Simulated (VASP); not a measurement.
# Si3Te (Fm-3m) in VASP: a series of runs

Runs on Si3Te. Level: PBE. Tasks: single point, relaxation of cell and atoms.

Everything below comes from runs of VASP 6.6.1. Logs are shortened: lines on timing, memory, paths and dates and some standing lists are left out, and cuts for length are marked.

## (1) The cell of the first run

Symmetry: Fm-3m, No. 225, cubic system. Conventional cell: a = 6.592 Å, b = 6.592 Å, c = 6.592 Å, α = 90.00°, β = 90.00°, γ = 90.00°. Within 3.8 Å of Si (site symmetry m-3m) lie 8 Si at 2.85 Å and 6 Te at 3.30 Å. Within 3.8 Å of Si (site symmetry -43m) lie 10 Si at 2.85 to 3.30 Å and 4 Te at 2.85 Å. Te (site symmetry m-3m) has 14 Si at 2.85 to 3.30 Å within 3.8 Å.

## (2) Single point, PBE

File INCAR:

```
PREC = Accurate
ENCUT = 520
EDIFF = 1E-7
ISMEAR = 0
SIGMA = 0.1
LREAL = F
LASPH = T
NELM = 80
ALGO = Normal
ISIF = 2
LWAVE = F
LCHARG = T
GGA = PE
LELF = T
LVHAR = T
NBANDS = 17
```

File KPOINTS:

```
Automatic mesh
0
Gamma
  4 4 4
```

File POSCAR:

```
Si3Te
1.0
    0.0000000000      3.2961702015      3.2961702015
    3.2961702015      0.0000000000      3.2961702015
    3.2961702015      3.2961702015      0.0000000000
Si Te
3 1
Direct
    0.5000000000      0.5000000000      0.5000000000
    0.2500000000      0.2500000000      0.2500000000
    0.7500000000      0.7500000000      0.7500000000
    0.0000000000      0.0000000000      0.0000000000
```

Potentials or basis: VASP PAW PBE potentials, release 64 (Si, Te).

Run with:

```sh
> cat potpaw_PBE.64/Si/POTCAR potpaw_PBE.64/Te/POTCAR > POTCAR
> mpirun -np 1 vasp_std > vasp.out
```

OUTCAR:

```text
PREC = Accurate
   ENCUT = 520
   EDIFF = 1E-7
   ISMEAR = 0
   LREAL = F
   LASPH = T
   NELM = 80
   ISIF = 2
   GGA = PE

 ion  position               nearest neighbor table
   1  0.500  0.500  0.500-   2 2.85   2 2.85   2 2.85   2 2.85   3 2.85   3 2.85   3 2.85   3 2.85
                             4 3.30   4 3.30   4 3.30   4 3.30   4 3.30   4 3.30
   2  0.250  0.250  0.250-   4 2.85   4 2.85   4 2.85   1 2.85   4 2.85   1 2.85   1 2.85   1 2.85

   3  0.750  0.750  0.750-   1 2.85   1 2.85   1 2.85   1 2.85   4 2.85   4 2.85   4 2.85   4 2.85

   4  0.000  0.000  0.000-   3 2.85   3 2.85   3 2.85   2 2.85   3 2.85   2 2.85   2 2.85   2 2.85
                             1 3.30   1 3.30   1 3.30   1 3.30   1 3.30   1 3.30

  LATTYP: Found a face centered cubic cell.
 ALAT       =     6.5923404030

  Lattice vectors:

 A1 = (   0.0000000000,   3.2961702015,   3.2961702015)
 A2 = (   3.2961702015,   0.0000000000,   3.2961702015)
 A3 = (   3.2961702015,   3.2961702015,   0.0000000000)

Analysis of symmetry for initial positions (statically):
=====================================================================
 Subroutine PRICEL returns:
 Original cell was already a primitive cell.

 Routine SETGRP: Setting up the symmetry group for a
 face centered cubic supercell.

 Subroutine GETGRP returns: Found 48 space group operations
 (whereof 48 operations were pure point group operations)
 out of a pool of 48 trial point group operations.

The static configuration has the point symmetry O_h .

Analysis of symmetry for dynamics (positions and initial velocities):
=====================================================================
 Subroutine PRICEL returns:
 Original cell was already a primitive cell.

 Routine SETGRP: Setting up the symmetry group for a
 face centered cubic supercell.

 Subroutine GETGRP returns: Found 48 space group operations
 (whereof 48 operations were pure point group operations)
 out of a pool of 48 trial point group operations.

The dynamic configuration has the point symmetry O_h .

 Subroutine INISYM returns: Found 48 space group operations
 (whereof 48 operations are pure point group operations),
 and found     1 'primitive' translations

----------------------------------------------------------------------------------------

                                     Primitive cell

  volume of cell :      71.6241

  direct lattice vectors                    reciprocal lattice vectors
     0.000000000  3.296170201  3.296170201    -0.151691196  0.151691196  0.151691196
     3.296170201  0.000000000  3.296170201     0.151691196 -0.151691196  0.151691196
     3.296170201  3.296170201  0.000000000     0.151691196  0.151691196 -0.151691196

  length of vectors
     4.661488603  4.661488603  4.661488603     0.262736858  0.262736858  0.262736858

  position of ions in fractional coordinates (direct lattice)
     0.500000000  0.500000000  0.500000000
     0.250000000  0.250000000  0.250000000
     0.750000000  0.750000000  0.750000000
     0.000000000  0.000000000  0.000000000

  ion indices of the primitive-cell ions
   primitive index   ion index
                 1           1
                 2           2
                 3           3
                 4           4

----------------------------------------------------------------------------------------

 KPOINTS: Automatic mesh

Automatic generation of k-mesh.
 Grid dimensions read from file:
 generate k-points for:    4    4    4

 Generating k-lattice:

  Cartesian coordinates                     Fractional coordinates (reciprocal lattice)
    -0.037922799  0.037922799  0.037922799     0.250000000  0.000000000  0.000000000
     0.037922799 -0.037922799  0.037922799     0.000000000  0.250000000  0.000000000
     0.037922799  0.037922799 -0.037922799     0.000000000  0.000000000  0.250000000

  Length of vectors
     0.065684215  0.065684215  0.065684215

  Shift w.r.t. Gamma in fractional coordinates (k-lattice)
     0.000000000  0.000000000  0.000000000

 Subroutine IBZKPT returns following result:
 ===========================================

 Found      8 irreducible k-points:

 Following reciprocal coordinates:
            Coordinates               Weight
  0.000000  0.000000  0.000000      1.000000
  0.250000  0.000000  0.000000      8.000000
  0.500000  0.000000  0.000000      4.000000
  0.250000  0.250000  0.000000      6.000000
  0.500000  0.250000  0.000000     24.000000
 -0.250000  0.250000  0.000000     12.000000
  0.500000  0.500000  0.000000      3.000000
 -0.250000  0.500000  0.250000      6.000000
   k-points           NKPTS =      8   k-points in BZ     NKDIM =      8   number of bands    NBANDS=     17
   number of dos      NEDOS =    301   number of ions     NIONS =      4
   total plane-waves  NPLWV =  46656
   dimension x,y,z NGX =    36 NGY =   36 NGZ =   36
   dimension x,y,z NGXF=    72 NGYF=   72 NGZF=   72
   ions per type =               3   1
   NGX,Y,Z   is equivalent  to a cutoff of  12.84, 12.84, 12.84 a.u.
   NGXF,Y,Z  is equivalent  to a cutoff of  25.68, 25.68, 25.68 a.u.
 SYSTEM =  unknown system
   PREC   = accura    normal or accurate (medium, high low for compatibility)
   ISTART =      0    job   : 0-new  1-cont  2-samecut
   ICHARG =      2    charge: 1-file 2-atom 10-const
   ISPIN  =      1    spin polarized calculation?
   LNONCOLLINEAR =      F non collinear calculations
   LSORBIT =      F    spin-orbit coupling
   LASPH  =      T    aspherical Exc in radial PAW
   ENCUT  =  520.0 eV  38.22 Ry    6.18 a.u.   8.67  8.67  8.67*2*pi/ulx,y,z
   NELM   =     80;   NELMIN=  2; NELMDL= -5     # of ELM steps
   EDIFF  = 0.1E-06   stopping-criterion for ELM
   LREAL  =      F    real-space projection
   EDIFFG = 0.1E-05   stopping-criterion for IOM
   NSW    =      0    number of steps for IOM
   IBRION =     -1    ionic relax: 0-MD 1-quasi-New 2-CG
   NFREE  =      0    steps in history (QN), initial steepest desc. (CG)
   ISIF   =      2    stress and relaxation
   ISYM   =      2    0-nonsym 1-usesym 2-fastsym
   POTIM  = 0.5000    time-step for ionic-motion
   TEBEG  =    0.0;   TEEND  =   0.0 temperature during run
   PSTRESS=    0.0 pullay stress
   NELECT =      18.0000    total number of electrons
   NUPDOWN=      -1.0000    fix difference up-down
[... 37 lines left out ...]

 val. band max:        9.5980109061   @ k =   0.5000   0.2500   0.0000
 cond. band min:       9.6758452691   @ k =  -0.2500   0.2500   0.0000
 fundamental gap:      0.0778343630
 Fermi energy:         9.6496264796

 k-point     1 :       0.0000    0.0000    0.0000
  band No.  band energies     occupation
      1      -5.1766      2.00000
      2       2.4801      2.00000
      3       4.7963      2.00000
      4       5.4684      2.00000
      5       5.4684      2.00000
      6       5.4684      2.00000
      7       6.8588      2.00000
      8       6.8588      2.00000
      9       6.8588      2.00000
     10       7.9120      2.00000
     11       8.3131      2.00000
     12       8.3131      2.00000
     13       8.3131      2.00000
     14      11.9655      0.00000
     15      11.9655      0.00000
     16      17.9489      0.00000
     17      17.9489      0.00000

 k-point     2 :       0.2500    0.0000    0.0000
  band No.  band energies     occupation
      1      -4.6403      2.00000
      2       0.6405      2.00000
      3       3.3041      2.00000
      4       4.8744      2.00000
      5       4.8744      2.00000
      6       5.5311      2.00000
      7       6.8038      2.00000
      8       6.8824      2.00000
      9       6.8824      2.00000
     10       8.7774      2.00000
     11       8.7774      2.00000
     12      10.9830      0.00000
     13      11.9560      0.00000
     14      14.4112      0.00000
     15      14.4112      0.00000
     16      14.4560      0.00000
     17      15.9613      0.00000

 k-point     3 :       0.5000    0.0000    0.0000
  band No.  band energies     occupation
      1      -3.7002      2.00000
      2      -1.2870      2.00000
      3       2.9354      2.00000
      4       4.5542      2.00000
      5       4.6455      2.00000
      6       4.6455      2.00000
      7       6.1185      2.00000
      8       6.1185      2.00000
      9       9.7873      0.05155
     10      10.4839      0.00000
     11      11.6869      0.00000
     12      11.6869      0.00000
     13      12.3275      0.00000
     14      12.3275      0.00000
     15      14.9808      0.00000
     16      15.7681      0.00000
     17      18.7872      0.00000

 k-point     4 :       0.2500    0.2500    0.0000
  band No.  band energies     occupation
      1      -4.4614      2.00000
      2       0.8977      2.00000
      3       3.2790      2.00000
      4       3.6584      2.00000
      5       3.6584      2.00000
      6       3.6650      2.00000
      7       8.2643      2.00000
      8       8.7404      2.00000
      9       8.7404      2.00000
     10       9.7767      0.07238
     11      10.1770      0.00000
     12      10.6022      0.00000
     13      10.6022      0.00000
     14      12.7670      0.00000
     15      14.9241      0.00000
     16      14.9241      0.00000
     17      15.3661      0.00000

 k-point     5 :       0.5000    0.2500    0.0000
  band No.  band energies     occupation
      1      -3.5204      2.00000
      2      -0.5425      2.00000
      3       1.1373      2.00000
      4       2.7651      2.00000
      5       3.4356      2.00000
      6       6.2616      2.00000
      7       7.2829      2.00000
      8       8.3600      2.00000
      9       9.5980      1.53458
     10      10.4409      0.00000
     11      11.5544      0.00000
     12      12.0232      0.00000
     13      13.4804      0.00000
     14      13.5680      0.00000
     15      14.9065      0.00000
     16      15.7168      0.00000
     17      15.9843      0.00000

 k-point     6 :      -0.2500    0.2500    0.0000
  band No.  band energies     occupation
      1      -3.8654      2.00000
      2      -0.1564      2.00000
      3       1.0198      2.00000
      4       3.6272      2.00000
      5       4.3277      2.00000
      6       6.5319      2.00000
      7       6.8295      2.00000
      8       7.7258      2.00000
      9       8.3591      2.00000
     10       9.6758      0.71079
     11      10.3966      0.00000
     12      11.6922      0.00000
     13      13.7035      0.00000
     14      13.7313      0.00000
     15      14.6167      0.00000
     16      16.5652      0.00000
     17      16.8327      0.00000

 k-point     7 :       0.5000    0.5000    0.0000
  band No.  band energies     occupation
      1      -3.1905      2.00000
      2      -0.6512      2.00000
      3       1.6528      2.00000
      4       2.5301      2.00000
      5       2.8512      2.00000
      6       2.8512      2.00000
      7      10.7634      0.00000
      8      10.7634      0.00000
      9      11.3440      0.00000
     10      11.6286      0.00000
     11      11.6286      0.00000
     12      11.9049      0.00000
     13      13.1622      0.00000
     14      13.2607      0.00000
     15      14.9299      0.00000
     16      15.4516      0.00000
     17      15.4567      0.00000

 k-point     8 :      -0.2500    0.5000    0.2500
  band No.  band energies     occupation
      1      -3.1106      2.00000
      2       0.1907      2.00000
      3       0.1907      2.00000
      4       0.5876      2.00000
      5       5.9114      2.00000
      6       6.5284      2.00000
      7       6.7146      2.00000
      8       6.7146      2.00000
      9      11.4371      0.00000
     10      11.4371      0.00000
     11      12.2142      0.00000
     12      12.2643      0.00000
     13      13.9647      0.00000
     14      14.0548      0.00000
     15      14.0550      0.00000
     16      14.0550      0.00000
     17      18.6439      0.00000

------------------------ aborting loop because EDIFF is reached ----------------------------------------

  FORCE on cell =-STRESS in cart. coord.  units (eV):
  Direction    XX          YY          ZZ          XY          YZ          ZX
  --------------------------------------------------------------------------------------
  -------------------------------------------------------------------------------------
  Total       -0.0253036     -0.0253036     -0.0253036      0.0000000     -0.0000000      0.0000000
  in kB       -0.5660233     -0.5660233     -0.5660233      0.0000000     -0.0000000      0.0000000
  external PRESSURE =      -0.5660233 kB  Pullay stress =       0.0000000 kB

 VOLUME and BASIS-vectors are now :
 -----------------------------------------------------------------------------
  energy-cutoff  :      520.00
  volume of cell :       71.62
      direct lattice vectors                 reciprocal lattice vectors
     0.000000000  3.296170201  3.296170201    -0.151691196  0.151691196  0.151691196
     3.296170201  0.000000000  3.296170201     0.151691196 -0.151691196  0.151691196
     3.296170201  3.296170201  0.000000000     0.151691196  0.151691196 -0.151691196

 POSITION                                       TOTAL-FORCE (eV/Angst)
 -----------------------------------------------------------------------------------
      3.29617      3.29617      3.29617         0.000000     -0.000000     -0.000000
      1.64809      1.64809      1.64809         0.000000     -0.000000      0.000000
      4.94426      4.94426      4.94426        -0.000000      0.000000     -0.000000
      0.00000      0.00000      0.00000         0.000000     -0.000000     -0.000000
 -----------------------------------------------------------------------------------
    total drift:                                0.000000      0.000000      0.000000

  FREE ENERGIE OF THE ION-ELECTRON SYSTEM (eV)
  ---------------------------------------------------
  free  energy   TOTEN  =       -16.7180455142 eV

  energy  without entropy=      -16.6903778989  energy(sigma->0) =      -16.70421171
```

Run time: 8.7 s. Hardware: 1 thread of Intel Xeon 6975P-C (Granite Rapids), shared host; peak memory 0.2 GiB.

What came out:

```yaml
Free_energy: -16.7180 eV
Pressure: -0.1 GPa
Band_gap_on_the_k_mesh: zero (band 9 reaches 11.44 eV, above the bottom of band 10 at 7.91 eV)
```

Caveat: the k points lie up to 0.41 Å⁻¹ apart; spin-orbit coupling is left out, which moves the levels of the heavy elements.

## (3) Single point, PBE

This run uses another cell than the first one, of 24.95 Å³/atom, 1.393 times its volume.

File INCAR:

```
SYSTEM = Si3Te
PREC = Accurate ; ENCUT = 520
EDIFF = 1E-6 ; ISMEAR = 0
SIGMA = 0.1 ; LREAL = .FALSE.
LASPH = .TRUE. ; NELM = 100
ALGO = Normal ; ISIF = 2
LWAVE = .FALSE. ; LCHARG = .FALSE.
GGA = PE ; NBANDS = 17
```

File KPOINTS:

```
regular mesh
0
G
  4 4 4
  0 0 0
```

File POSCAR:

```
Si3Te
1.0
    0.0000000000      3.6816402600      3.6816402600
    3.6816402600      0.0000000000      3.6816402600
    3.6816402600      3.6816402600      0.0000000000
Si Te
3 1
Direct
    0.5000000000      0.5000000000      0.5000000000
    0.2500000000      0.2500000000      0.2500000000
    0.7500000000      0.7500000000      0.7500000000
    0.0000000000      0.0000000000      0.0000000000
```

Potentials or basis: VASP PAW PBE potentials, release 64 (Si, Te).

Run with:

```sh
> cat potpaw_PBE.64/Si/POTCAR potpaw_PBE.64/Te/POTCAR > POTCAR
> mpirun -np 1 vasp_std > vasp.out
```

Wall time 9.8 s (1 thread of Intel Xeon 6975P-C (Granite Rapids), shared host); peak memory 0.23 GiB.

It converged, with:

- Free energy: -15.2790 eV
- Pressure: -11.8 GPa
- Band gap on the k mesh: zero (band 9 reaches 6.92 eV, above the bottom of band 10 at 4.09 eV)

Levels at points of the mesh, in eV from the Fermi level:
| k point | band 5 | band 6 | band 7 | band 8 | band 9 | band 10 | band 11 | band 12 | band 13 | band 14 |
| --- | --- | --- | --- | --- | --- | --- | --- | --- | --- | --- |
| (0.00, 0.00, 0.00) | -2.80 | -2.80 | -2.80 | -1.53 | -1.53 | -1.53 | -0.71 | -0.71 | -0.71 | 3.39 |
| (0.50, 0.00, 0.00) | -3.39 | -3.39 | -2.16 | -2.16 | -0.66 | 0.13 | 1.98 | 1.98 | 2.59 | 2.59 |
| (0.50, 0.50, 0.00) | -4.70 | -4.70 | 0.24 | 0.90 | 0.90 | 0.91 | 1.75 | 1.75 | 2.37 | 2.73 |

Caveat: the k points lie up to 0.37 Å⁻¹ apart; spin-orbit coupling is left out, which moves the levels of the heavy elements.

## (4) Relaxation of cell and atoms, PBE

This run uses another cell than the first one, of 24.95 Å³/atom, 1.393 times its volume.

File INCAR:

```
SYSTEM = Si3Te
ALGO = Normal ; EDIFF = 1E-6
EDIFFG = -0.04 ; ENCUT = 600
GGA = PE ; IBRION = 2
ISIF = 3 ; ISMEAR = 0
LASPH = .TRUE. ; LCHARG = .FALSE.
LREAL = .FALSE. ; LWAVE = .FALSE.
NELM = 60 ; NSW = 90
PREC = Accurate ; SIGMA = 0.1
```

File KPOINTS:

```
k-points
0
G
  4 4 4
  0 0 0
```

POSCAR is that of step 3.

Run with:

```sh
> cat potpaw_PBE.64/Si/POTCAR potpaw_PBE.64/Te/POTCAR > POTCAR
> mpirun -np 1 vasp_std > vasp.out
```

It took 34 s on 1 thread of Intel Xeon 6975P-C (Granite Rapids), shared host; peak memory 0.26 GiB.

The run converged. Its results:

```
Free energy                            : -16.7187 eV
Relaxed volume                         : 17.86 Å³/atom
Relaxed cell                           : a = 4.657 Å, b = 4.657 Å, c = 4.657 Å, α = 60.00°, β = 60.00°, γ = 60.00°
Space group after relaxing (to 0.05 Å) : Fm-3m (No. 225)
Energy gained by relaxing              : 359.9 meV/atom
Ionic steps                            : 4
Pressure after relaxing                : 0.2 GPa
```

Step by step:
```tsv
step	energy change (eV)	largest force (eV/Å)	pressure (GPa)	volume (Å³)
1	0.0000	0.0000	-11.76	99.81
2	-1.3909	0.0000	-3.56	75.61
3	-1.4382	0.0000	-0.74	72.24
4	-1.4397	0.0000	0.19	71.42
```

Final structure:
```
CELL_PARAMETERS angstrom
0.00000 3.29309 3.29309
3.29309 0.00000 3.29309
3.29309 3.29309 0.00000
ATOMIC_POSITIONS crystal
Si 0.50000 0.50000 0.50000
Si 0.25000 0.25000 0.25000
Si 0.75000 0.75000 0.75000
Te 0.00000 0.00000 0.00000
```

Levels at points of the mesh, in eV from the Fermi level:
```csv
k point,band 7,band 8,band 9,band 10,band 11,band 12
"(0.00, 0.00, 0.00)",-2.80,-2.80,-2.80,-1.72,-1.34,-1.34
"(0.50, 0.00, 0.00)",-3.54,-3.54,0.15,0.84,2.04,2.04
"(0.50, 0.50, 0.00)",1.12,1.12,1.71,1.98,1.98,2.27
```

Caveat: the k points lie up to 0.41 Å⁻¹ apart in the final cell; the volume moved by over 15 % at a fixed basis, so the end points are rough; the bands computed are all filled at some k points, so no gap is given; spin-orbit coupling is left out, which moves the levels of the heavy elements.

## (5) Overview

| task | cell | cutoff (eV) | gap on the mesh (eV) | pressure (GPa) |
| --- | --- | --- | --- | --- |
| single point | a = 4.661 Å, angles 60.0°, 4 atoms | 520 | none | -0.1 |
| single point | a = 5.207 Å, angles 60.0°, 4 atoms | 520 | none | -11.8 |
| relaxation of cell and atoms | relaxed from a = 5.207 Å, angles 60.0°, 4 atoms | 600 | - | 0.2 |

Alike in all rows: level PBE; potentials or basis VASP PAW PBE potentials, release 64 (Si, Te); no spin polarisation; k mesh 4 × 4 × 4; smearing gaussian 0.1 eV.

Caveats: all runs use coarse meshes; spin-orbit coupling is left out, which moves the levels of the heavy elements; the volume moved by over 15 % at a fixed basis, so the end points are rough (some runs); the bands computed are all filled at some k points, so no gap is given (some runs).

Total energies depend on the potentials used, so only differences within one code and one set of settings carry meaning.

The «fundamental gap» in VASP's log is the distance between the sampled levels on either side of the Fermi energy, which even a metal has on a finite mesh.

Checking the settings:

The output of one of the VASP runs behind these results (Si3Te, PBE, 4×4×4 mesh) holds a warning:

```
Your highest band is occupied at some k-points! Unless you are
performing a calculation for an insulator or semiconductor, without
unoccupied bands, you have included TOO FEW BANDS!! Please increase
the parameter NBANDS in file INCAR to ensure that the highest band
is unoccupied at all k-points. It is always recommended to include
a few unoccupied bands to accelerate the convergence of
molecular-dynamics runs (even for insulators or semiconductors),
since the presence of unoccupied bands improves wavefunction
prediction and helps to suppress 'band-crossings'.
```

With 13 bands the highest one wasn't always empty. A run without an empty band can't tell whether further states should be occupied, and if they should, its results are off.

The run was repeated with this line in the INCAR, and nothing else changed:

```
NBANDS = 19
```

The warning no longer appears.

|  | first run | second run |
| --- | --- | --- |
| energy per atom, σ → 0 (eV) | -4.1762 | -4.1762 |
| relaxed volume per atom (Å³) | 17.86 | 17.86 |
| relaxed length of the first cell vector (Å) | 4.657 | 4.657 |

Here the values hardly move, which could only be known by checking.

Both runs used VASP 6.6.1, the later one in a build with local bug fixes. The second took 40 s on one core of an Intel Xeon 6975P-C, on a shared host.
